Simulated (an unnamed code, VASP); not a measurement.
# SiTe2: VASP beside the unnamed code

One calculation is typed for both programs; each brings its own data sets. How far apart do they land? The cell is taken from a series of runs on this material, whose earlier steps may have relaxed, scaled, displaced or heated it; both programs get it as it stands.

Method: plane waves, with VASP 6.6.1 beside it; PBE, in the unnamed code.

### Step 1. The starting structure

The cell holds 3 atoms: 1 Si and 2 Te. Cell: a = 3.614 Å, b = 3.587 Å, c = 31.000 Å, α = 90.0°, β = 90.0°, γ = 120.2°. Vacuum lies along c.

### Step 2. VASP: zone-centre phonons, PBE

Second derivatives magnify differences that forces hide, and they need a tight electronic threshold.

Lines of VASP's logs that name or quote its potential files are left out.

INCAR reads:

```
SYSTEM = SiTe2
PREC = Accurate
ENCUT = 500
EDIFF = 1E-08
NELM = 120
ISMEAR = 1
SIGMA = 0.2
LREAL = .FALSE.
ALGO = Normal
GGA = PE
NBANDS = 14
LORBIT = 11
LWAVE = .FALSE.
LCHARG = .FALSE.
ISIF = 2
LDIPOL = .TRUE.
IDIPOL = 3
DIPOL = 0.5 0.5 0.323
LVHAR = .TRUE.
IBRION = 8
LASPH = .TRUE.
GGA_COMPAT = .FALSE.
NELMDL = -8
KPAR = 2
```

POSCAR reads:

```
SiTe2
1.0
    3.6138216524      0.0000000000      0.0000000000
   -1.8069108262      3.0986746096      0.0000000000
    0.0000000000      0.0000000000     31.0000000000
Si Te
1 2
Direct
    0.3319411298      0.6638822596      0.3225806452
    0.6673627684      0.3347255369      0.3837934798
    0.6673627684      0.3347255369      0.2613678106
```

KPOINTS reads:

```
Automatic mesh
0
Gamma
15 15 1
0 0 0
```

Potentials, in the order of the species: Si and Te (PBE family, release 64).

The run is started by

```sh
$ mpirun -np 2 vasp_std
```

Numbers of over 12 decimals in the logs are rounded to 6 here.

What it wrote:

```text
[banner, memory and clock lines left out]
running    2 mpi-ranks, on    1 nodes
 distrk:  each k-point on    1 cores,    2 groups
 distr:  one band on    1 cores,    1 groups

 POSCAR found type information on POSCAR SiTe
 POSCAR found :  2 types and       3 ions
 LDA part: xc-table for (Slater+PW92), standard interpolation
 POSCAR, INCAR and KPOINTS ok, starting setup
 FFT: planning ... GRIDC
 FFT: planning ... GRID_SOFT
 FFT: planning ... GRID
 WAVECAR not read
 entering main loop
       N       E                     dE             d eps       ncg     rms          rms(c)
DAV:   1     0.102395016922E+03    0.10240E+03   -0.42888E+03  1792   0.737E+02
DAV:   2    -0.966935126135E+00   -0.10336E+03   -0.95286E+02  2988   0.121E+02
DAV:   3    -0.106319283982E+02   -0.96650E+01   -0.95296E+01  2370   0.469E+01
DAV:   4    -0.109005953634E+02   -0.26867E+00   -0.26818E+00  2364   0.977E+00
DAV:   5    -0.109103667197E+02   -0.97714E-02   -0.97706E-02  2856   0.198E+00
DAV:   6    -0.109104986229E+02   -0.13190E-03   -0.13190E-03  2522   0.189E-01
DAV:   7    -0.109105037447E+02   -0.51218E-05   -0.51216E-05  2898   0.349E-02
DAV:   8    -0.109105038652E+02   -0.12053E-06   -0.12021E-06  2612   0.393E-03    0.845E+00
DAV:   9    -0.108320475944E+02    0.78456E-01   -0.97428E-02  2260   0.230E+00    0.468E+00
DAV:  10    -0.108212738158E+02    0.10774E-01   -0.45116E-02  2452   0.121E+00    0.658E-01
DAV:  11    -0.108209570543E+02    0.31676E-03   -0.35201E-03  2424   0.375E-01    0.289E-01
DAV:  12    -0.108206041252E+02    0.35293E-03   -0.58256E-04  2460   0.142E-01    0.997E-02
DAV:  13    -0.108205174958E+02    0.86629E-04   -0.85129E-05  2474   0.549E-02    0.196E-02
DAV:  14    -0.108205199246E+02   -0.24288E-05   -0.41730E-05  2380   0.300E-02    0.240E-02
[...]
DAV:  21    -0.108208160615E+02   -0.46974E-05   -0.77452E-08  2178   0.846E-04    0.312E-04
DAV:  22    -0.108208184382E+02   -0.23767E-05   -0.56157E-08  2256   0.696E-04    0.315E-04
DAV:  23    -0.108208202249E+02   -0.17867E-05   -0.29155E-08  2072   0.460E-04    0.215E-04
DAV:  24    -0.108208204794E+02   -0.25453E-06   -0.82346E-11  1744   0.918E-05    0.820E-05
DAV:  25    -0.108208209055E+02   -0.42611E-06   -0.37779E-09  1600   0.179E-04    0.111E-04
DAV:  26    -0.108208209357E+02   -0.30161E-07    0.44540E-10  1716   0.503E-05    0.598E-05
DAV:  27    -0.108208209702E+02   -0.34554E-07    0.48219E-10  1368   0.382E-05    0.140E-05
DAV:  28    -0.108208209740E+02   -0.37737E-08    0.59589E-10  1598   0.158E-05
   1 F= -.10820821E+02 E0= -.10820924E+02  d E =0.308638E-03
 Linear response reoptimize wavefunctions to high precision
DAV:   1    -0.108208209754E+02   -0.14089E-08    0.60808E-10  1500   0.830E-06
DAV:   2    -0.108208209754E+02   -0.24556E-10    0.60670E-10  1664   0.374E-06
 Linear response DOF=           6
 Linear response progress:
  Degree of freedom:   1/  6
       N       E                     dE             d eps       ncg     rms          rms(c)
RMM:   1    -0.162766699304E-01   -0.16277E-01    0.53982E-03  7290   0.728E-01
RMM:   2    -0.147319617817E-01    0.15447E-02   -0.10179E-03  5039   0.176E-01    0.653E-02
RMM:   3    -0.147265078103E-01    0.54540E-05   -0.45642E-05  5014   0.417E-02    0.372E-02
RMM:   4    -0.147434953468E-01   -0.16988E-04   -0.16549E-05  5128   0.250E-02    0.451E-03
RMM:   5    -0.147361036352E-01    0.73917E-05   -0.93545E-07  5408   0.649E-03    0.174E-03
RMM:   6    -0.147310038814E-01    0.50998E-05   -0.80446E-08  5491   0.159E-03    0.586E-04
RMM:   7    -0.147312704395E-01   -0.26656E-06   -0.10052E-08  5478   0.582E-04    0.136E-04
RMM:   8    -0.147318908812E-01   -0.62044E-06   -0.62447E-09  5625   0.190E-04    0.337E-05
RMM:   9    -0.147317818617E-01    0.10902E-06   -0.22420E-09  5628   0.665E-05    0.136E-05
RMM:  10    -0.147317411486E-01    0.40713E-07   -0.56171E-10  5820   0.197E-05    0.282E-06
RMM:  11    -0.147317462049E-01   -0.50563E-08   -0.46042E-10  5520   0.947E-06    0.618E-07
 first order change of Fermi-energy  -0.37931E-05
 force on displaced ion       1 direction 1 :  -2.076   0.003   0.000
 Linear response progress:
  Degree of freedom:   2/  6
       N       E                     dE             d eps       ncg     rms          rms(c)
RMM:   1    -0.162445959906E-01   -0.16245E-01    0.35335E-03  4128   0.722E-01
RMM:   2    -0.145956606833E-01    0.16489E-02   -0.10204E-03  2854   0.176E-01    0.634E-02
RMM:   3    -0.145845482077E-01    0.11112E-04   -0.44660E-05  2831   0.413E-02    0.362E-02
RMM:   4    -0.145927030321E-01   -0.81548E-05   -0.15377E-05  2938   0.243E-02    0.436E-03
RMM:   5    -0.145860962470E-01    0.66068E-05   -0.86985E-07  3109   0.614E-03    0.171E-03
RMM:   6    -0.145809675186E-01    0.51287E-05   -0.82628E-08  3082   0.162E-03    0.536E-04
RMM:   7    -0.145811199802E-01   -0.15246E-06   -0.84768E-09  3140   0.555E-04    0.139E-04
RMM:   8    -0.145817597623E-01   -0.63978E-06   -0.29864E-09  3127   0.195E-04    0.387E-05
RMM:   9    -0.145816990920E-01    0.60670E-07    0.92947E-11  3187   0.617E-05    0.133E-05
RMM:  10    -0.145816180844E-01    0.81008E-07   -0.52469E-10  3216   0.231E-05    0.396E-06
RMM:  11    -0.145816276303E-01   -0.95459E-08   -0.16913E-09  3289   0.926E-06    0.204E-06
 first order change of Fermi-energy  -0.40006E-01
[...]
RMM:   9    -0.298555743973E-01   -0.15618E-04   -0.65528E-07  3241   0.302E-03    0.933E-04
RMM:  10    -0.298635837314E-01   -0.80093E-05   -0.33473E-07  3185   0.201E-03    0.525E-04
RMM:  11    -0.298680323001E-01   -0.44486E-05   -0.22790E-07  3293   0.154E-03    0.225E-04
RMM:  12    -0.298707157736E-01   -0.26835E-05   -0.27268E-07  3372   0.133E-03    0.166E-04
RMM:  13    -0.298701794483E-01    0.53633E-06   -0.27415E-07  3465   0.546E-04    0.113E-04
RMM:  14    -0.298697664038E-01    0.41304E-06   -0.36507E-07  3438   0.340E-04    0.344E-05
[...]
RMM:  24    -0.298683389015E-01   -0.46934E-08   -0.14881E-07  1700   0.109E-05    0.110E-06
RMM:  25    -0.298683393722E-01   -0.47078E-09   -0.13337E-07  1826   0.110E-05    0.126E-06
RMM:  26    -0.298683497680E-01   -0.10396E-07   -0.13678E-07  2254   0.114E-05    0.199E-06
RMM:  27    -0.298683559304E-01   -0.61624E-08   -0.14443E-07  2141   0.113E-05    0.259E-06
RMM:  28    -0.298683574966E-01   -0.15662E-08   -0.16226E-07  1481   0.111E-05    0.285E-06
RMM:  29    -0.298683571260E-01    0.37059E-09   -0.15284E-07  1238   0.111E-05    0.306E-06
RMM:  30    -0.298683583671E-01   -0.12411E-08   -0.16236E-07  1127   0.111E-05    0.326E-06
RMM:  31    -0.298683552622E-01    0.31049E-08   -0.12930E-07  1233   0.111E-05    0.341E-06
 first order change of Fermi-energy  -0.16594E-01
 force on displaced ion       1 direction 3 :   0.000  -0.000   1.988
 Linear response progress:
  Degree of freedom:   4/  6
       N       E                     dE             d eps       ncg     rms          rms(c)
RMM:   1    -0.380849999418E-01   -0.38085E-01    0.27926E-02  7443   0.973E-01
RMM:   2    -0.376630874470E-01    0.42191E-03   -0.16467E-03  5119   0.256E-01    0.453E-02
RMM:   3    -0.376834996289E-01   -0.20412E-04   -0.93403E-05  5129   0.584E-02    0.343E-02
RMM:   4    -0.376831536088E-01    0.34602E-06   -0.84783E-06  5426   0.187E-02    0.196E-02
RMM:   5    -0.376879970689E-01   -0.48435E-05   -0.28326E-06  5221   0.113E-02    0.218E-03
RMM:   6    -0.376842310407E-01    0.37660E-05   -0.45474E-07  5639   0.289E-03    0.108E-03
RMM:   7    -0.376827027779E-01    0.15283E-05    0.14212E-07  5518   0.859E-04    0.671E-04
RMM:   8    -0.376809848665E-01    0.17179E-05   -0.40103E-08  5527   0.466E-04    0.168E-04
RMM:   9    -0.376812671884E-01   -0.28232E-06    0.48487E-09  5810   0.141E-04    0.568E-05
RMM:  10    -0.376813855488E-01   -0.11836E-06    0.85390E-09  5880   0.488E-05    0.184E-05
RMM:  11    -0.376814065544E-01   -0.21006E-07    0.49397E-10  5788   0.192E-05    0.241E-06
RMM:  12    -0.376814077856E-01   -0.12312E-08   -0.32993E-09  5967   0.644E-06    0.742E-07
 first order change of Fermi-energy  -0.10657E-03
 force on displaced ion       2 direction 1 :  -1.127  -0.006   0.004
 Linear response progress:
  Degree of freedom:   5/  6
       N       E                     dE             d eps       ncg     rms          rms(c)
RMM:   1    -0.377535370444E-01   -0.37754E-01    0.27037E-02  4247   0.966E-01
RMM:   2    -0.373290340350E-01    0.42450E-03   -0.15997E-03  2905   0.252E-01    0.439E-02
RMM:   3    -0.373454742877E-01   -0.16440E-04   -0.86022E-05  2888   0.575E-02    0.331E-02
RMM:   4    -0.373423598812E-01    0.31144E-05   -0.80092E-06  3081   0.183E-02    0.194E-02
RMM:   5    -0.373419967602E-01    0.36312E-06   -0.28150E-06  2970   0.113E-02    0.199E-03
RMM:   6    -0.373372712948E-01    0.47255E-05   -0.21328E-07  3194   0.284E-03    0.828E-04
RMM:   7    -0.373345702732E-01    0.27010E-05    0.83226E-08  3137   0.794E-04    0.473E-04
RMM:   8    -0.373337436766E-01    0.82660E-06   -0.67157E-08  3130   0.334E-04    0.206E-04
RMM:   9    -0.373338765320E-01   -0.13286E-06   -0.13829E-09  3238   0.123E-04    0.697E-05
RMM:  10    -0.373340684640E-01   -0.19193E-06   -0.80786E-10  3248   0.512E-05    0.141E-05
RMM:  11    -0.373340903600E-01   -0.21896E-07    0.41317E-09  3286   0.189E-05    0.381E-06
RMM:  12    -0.373340930162E-01   -0.26562E-08   -0.67966E-09  3332   0.747E-06    0.154E-06
 first order change of Fermi-energy   0.19628E-01
 force on displaced ion       2 direction 2 :  -0.000  -1.153   0.072
 Linear response progress:
  Degree of freedom:   6/  6
       N       E                     dE             d eps       ncg     rms          rms(c)
RMM:   1    -0.896082634137E-01   -0.89608E-01    0.24821E-01  5182   0.159E+00
RMM:   2    -0.860847498876E-01    0.35235E-02   -0.42921E-03  3079   0.547E-01    0.326E-01
RMM:   3    -0.968982145011E-01   -0.10813E-01   -0.16974E-02  3614   0.378E-01    0.494E-01
RMM:   4    -0.759361043528E-01    0.20962E-01   -0.48152E-03  3547   0.218E-01    0.658E-02
RMM:   5    -0.758703020171E-01    0.65802E-04   -0.29165E-04  3140   0.670E-02    0.222E-02
RMM:   6    -0.759269615206E-01   -0.56660E-04   -0.92263E-06  3165   0.172E-02    0.162E-02
RMM:   7    -0.760434617914E-01   -0.11650E-03   -0.86856E-06  3228   0.122E-02    0.280E-03
RMM:   8    -0.760697255702E-01   -0.26264E-04   -0.69124E-07  3323   0.343E-03    0.212E-03
RMM:   9    -0.761349538962E-01   -0.65228E-04   -0.19412E-06  3145   0.446E-03    0.920E-04
RMM:  10    -0.761432335586E-01   -0.82797E-05   -0.12325E-07  3270   0.116E-03    0.771E-04
RMM:  11    -0.761695026657E-01   -0.26269E-04   -0.11275E-06  3153   0.269E-03    0.373E-04
RMM:  12    -0.761713643117E-01   -0.18616E-05   -0.11938E-07  3393   0.560E-04    0.279E-04
RMM:  13    -0.761752446472E-01   -0.38803E-05   -0.27737E-07  3392   0.108E-03    0.147E-04
RMM:  14    -0.761757582125E-01   -0.51357E-06   -0.20896E-07  3461   0.368E-04    0.949E-05
[...]
RMM:  19    -0.761718458125E-01    0.15268E-06   -0.16867E-07  3405   0.363E-05    0.664E-06
RMM:  20    -0.761717121661E-01    0.13365E-06   -0.60331E-08  3439   0.255E-05    0.672E-06
RMM:  21    -0.761716996420E-01    0.12524E-07   -0.89075E-09  3186   0.191E-05    0.246E-06
RMM:  22    -0.761717306791E-01   -0.31037E-07   -0.36909E-08  3065   0.139E-05    0.119E-06
RMM:  23    -0.761717796709E-01   -0.48992E-07   -0.50920E-08  2812   0.120E-05    0.745E-07
RMM:  24    -0.761718203237E-01   -0.40653E-07   -0.57176E-08  2821   0.117E-05    0.996E-07
RMM:  25    -0.761718343867E-01   -0.14063E-07   -0.44592E-08  2347   0.107E-05    0.296E-07
RMM:  26    -0.761718425780E-01   -0.81912E-08   -0.23634E-08  2248   0.105E-05    0.208E-07
 first order change of Fermi-energy   0.67686E+00
 force on displaced ion       2 direction 3 :   0.000   0.081  -6.723
 Linear response finished
```

From OUTCAR (step 2):

```text
ion  position               nearest neighbor table
   1  0.332  0.664  0.323-   2 2.81   3 2.81   2 2.81   3 2.81   2 2.81   3 2.81
   2  0.667  0.335  0.384-   1 2.81   1 2.81   1 2.81
   3  0.667  0.335  0.261-   1 2.81   1 2.81   1 2.81

  LATTYP: Found a base centered orthorhombic cell.
 ALAT       =     3.6138216524
 B/A-ratio  =     1.7149017897
 C/A-ratio  =     8.5781765072

 Subroutine GETGRP returns: Found  4 space group operations
 (whereof  2 operations were pure point group operations)

The static configuration has the point symmetry C_1h.
 The point group associated with its full space group is C_2v.

 Found     64 irreducible k-points:

   k-points           NKPTS =     64   k-points in BZ     NKDIM =     64   number of bands    NBANDS=     14

   dimension x,y,z NGX =    28 NGY =   28 NGZ =  240
   dimension x,y,z NGXF=    56 NGYF=   56 NGZF=  480

   ENCUT  =  500.0 eV  36.75 Ry    6.06 a.u.   6.59  6.54 56.52*2*pi/ulx,y,z

   NELECT =      16.0000    total number of electrons

 k-points in reciprocal lattice and weights: Automatic mesh
   0.00000000  0.00000000  0.00000000       0.004
   0.06666667  0.00000000  0.00000000       0.018
   0.13333333  0.00000000  0.00000000       0.018
   0.20000000 -0.00000000  0.00000000       0.018
   0.26666667  0.00000000  0.00000000       0.018
   0.33333333  0.00000000  0.00000000       0.018
   0.40000000  0.00000000  0.00000000       0.018
   0.46666667  0.00000000  0.00000000       0.018
   0.00000000  0.06666667  0.00000000       0.009
[...]
0.00000000  0.46666667  0.00000000       0.009
   0.06666667  0.46666667  0.00000000       0.009

 dipolmoment           0.000000      0.000000      0.000000 electrons x Angstroem

 average (electrostatic) potential at core
       1 -92.1051       2 -96.6876       3 -96.6876

  Total       -0.2583989     -0.2992136      0.0197308      0.0000000      0.0000000      0.0000000
  in kB       -1.1926058     -1.3809806      0.0910648      0.0000000      0.0000000      0.0000000
  external PRESSURE =      -0.8275072 kB  Pullay stress =       0.0000000 kB

  energy-cutoff  :      500.00
  volume of cell :      347.14
      direct lattice vectors                 reciprocal lattice vectors
     3.613821652  0.000000000  0.000000000     0.276715371  0.161359311  0.000000000
    -1.806910826  3.098674610  0.000000000     0.000000000  0.322718622  0.000000000
     0.000000000  0.000000000 31.000000000     0.000000000  0.000000000  0.032258065

 POSITION                                       TOTAL-FORCE (eV/Angst)
 -----------------------------------------------------------------------------------
      0.00000      2.05716     10.00000         0.000000      0.000407      0.000000
      1.80691      1.03721     11.89760        -0.000000     -0.000204      0.006573
      1.80691      1.03721      8.10240        -0.000000     -0.000204     -0.006573
 -----------------------------------------------------------------------------------
    total drift:                                0.000000     -0.000089      0.000004

 Eigenvectors and eigenvalues of the dynamical matrix
 ----------------------------------------------------

   1 f  =    4.677166 THz    29.387498 2PiTHz  156.013450 cm-1    19.343194 meV
             X         Y         Z           dx          dy          dz
      0.000000  2.057155 10.000000    -0.000000   -0.000000   -0.414558
      1.806911  1.037206 11.897598     0.000000   -0.001966    0.643480
      1.806911  1.037206  8.102402     0.000000    0.001966    0.643480

   2 f  =    4.596281 THz    28.879285 2PiTHz  153.315430 cm-1    19.008682 meV
             X         Y         Z           dx          dy          dz
      0.000000  2.057155 10.000000     0.000000   -0.945023    0.000000
      1.806911  1.037206 11.897598    -0.000000    0.221663   -0.065813
      1.806911  1.037206  8.102402    -0.000000    0.221663    0.065813

   3 f  =    4.479210 THz    28.143708 2PiTHz  149.410370 cm-1    18.524517 meV
             X         Y         Z           dx          dy          dz
      0.000000  2.057155 10.000000    -0.948974   -0.000000    0.000000
      1.806911  1.037206 11.897598     0.222989    0.000000   -0.000000
      1.806911  1.037206  8.102402     0.222989    0.000000   -0.000000

   4 f  =    3.454024 THz    21.702274 2PiTHz  115.213844 cm-1    14.284690 meV
             X         Y         Z           dx          dy          dz
      0.000000  2.057155 10.000000     0.000000   -0.088420    0.000000
      1.806911  1.037206 11.897598    -0.000000    0.020550    0.704037
      1.806911  1.037206  8.102402     0.000000    0.020550   -0.704037

   5 f  =    1.527059 THz     9.594797 2PiTHz   50.937218 cm-1     6.315407 meV
             X         Y         Z           dx          dy          dz
      0.000000  2.057155 10.000000    -0.000000    0.000000   -0.000993
      1.806911  1.037206 11.897598     0.000000   -0.707102   -0.002480
      1.806911  1.037206  8.102402    -0.000000    0.707102   -0.002480

   6 f  =    1.524364 THz     9.577862 2PiTHz   50.847312 cm-1     6.304260 meV
             X         Y         Z           dx          dy          dz
      0.000000  2.057155 10.000000    -0.000000   -0.000000   -0.000000
      1.806911  1.037206 11.897598     0.707107    0.000000   -0.000000
      1.806911  1.037206  8.102402    -0.707107   -0.000000   -0.000000

   7 f/i=    0.000892 THz     0.005604 2PiTHz    0.029751 cm-1     0.003689 meV
             X         Y         Z           dx          dy          dz
      0.000000  2.057155 10.000000    -0.000000    0.314823    0.000000
      1.806911  1.037206 11.897598    -0.000000    0.671151    0.000179
      1.806911  1.037206  8.102402    -0.000000    0.671151   -0.000179

   8 f/i=    0.002307 THz     0.014496 2PiTHz    0.076958 cm-1     0.009542 meV
             X         Y         Z           dx          dy          dz
      0.000000  2.057155 10.000000    -0.315355   -0.000000   -0.000000
      1.806911  1.037206 11.897598    -0.671026   -0.000000   -0.000000
      1.806911  1.037206  8.102402    -0.671026   -0.000000    0.000000

   9 f/i=    5.043085 THz    31.686639 2PiTHz  168.219213 cm-1    20.856515 meV
             X         Y         Z           dx          dy          dz
      0.000000  2.057155 10.000000    -0.000000    0.000000    0.910022
      1.806911  1.037206 11.897598    -0.000000   -0.001667    0.293133
      1.806911  1.037206  8.102402    -0.000000    0.001667    0.293133

 ELASTIC MODULI CONTR FROM IONIC RELAXATION (kBar)
 Direction    XX          YY          ZZ          XY          YZ          ZX
 --------------------------------------------------------------------------------
 XX         -23.1107     -8.9585    -57.7713     -0.0000      0.0000     -0.0000
 YY          -8.9585    -41.1048    -72.2155      0.0000     -0.0000     -0.0000
 ZZ         -57.7713    -72.2155   -210.3736      0.0000      0.0000     -0.0000
 XY          -0.0000      0.0000      0.0000    -23.6957     -0.0000      0.0000
 YZ           0.0000     -0.0000      0.0000     -0.0000     -0.1307     -0.0000
 ZX          -0.0000     -0.0000     -0.0000      0.0000     -0.0000    -70.9527
 --------------------------------------------------------------------------------

 vacuum level on the upper side and lower side of the slab         2.656         2.656
```

Energies printed during the response cycles are not total energies of the cell.

### Correction: the dipole correction in a response run

The input of VASP's phonon run in step 2 combines linear response (IBRION = 8) with the dipole correction (LDIPOL). VASP doesn't warn of that, but in this version the combination can spoil the modes that move atoms along the normal. The modes show it: a free slab can be moved in any direction at no cost, so three of them must be zero, yet only two lie within 10 cm⁻¹ of zero.

The rerun leaves the dipole correction out. Changes to INCAR:

```diff
-LDIPOL = .TRUE.
-IDIPOL = 3
-DIPOL = 0.5 0.5 0.323
-LVHAR = .TRUE.
-KPAR = 2
+KPAR = 8
```

KPAR shares the k points among the ranks. The runs side by side:

| run | LDIPOL |
| --- | --- |
| first run | on |
| rerun | off |
| finite displacements | on |

The modes in cm⁻¹, with imaginary ones negative and each column sorted, so that a row need not be the same vibration throughout:

| no. | first run | rerun | finite displacements |
| --- | --- | --- | --- |
| 1 | -168.2 | -0.1 | -0.1 |
| 2 | -0.1 | 0.0 | 0.0 |
| 3 | 0.0 | 0.0 | 0.0 |
| 4 | 50.8 | 50.8 | 49.5 |
| 5 | 50.9 | 50.9 | 50.5 |
| 6 | 115.2 | 115.3 | 115.3 |
| 7 | 149.4 | 149.4 | 148.7 |
| 8 | 153.3 | 149.9 | 149.5 |
| 9 | 156.0 | 153.3 | 153.3 |

Finite displacements (IBRION = 6) are an independent check, and do work with the dipole correction. Row by row, the rerun and that check differ by at most 1.4 cm⁻¹. Differences are taken before rounding. The first run was on 2 MPI ranks of Intel Xeon 6975P-C (Granite Rapids), shared host. The new runs used another build of VASP 6.6.1, on 8 MPI ranks of AMD EPYC (Zen 4) in a virtual machine, shared host.

Row by row, the first run and the rerun differ most at no. 1 (-168.2 against -0.1 cm⁻¹). These values supersede the first ones. Other numbers and conclusions above still rest on the first settings, and may be off too.

(Part 1 of 2 ends here.)

[Lines on the potential files, build, host, timing and source positions are cut from VASP's logs without a mark.]

[Logs are printed without paths, hosts, clocks, repeated set-up lines and the standing remarks that a program may print on its own settings, such as how far it seeks lower states.]

[Hosts, paths, dates, database ids (printed as entryN), source tags and the programs' standing remarks are cut or masked in the printed files.]

[VASP runs that did not converge can be left out without a line of their own.]
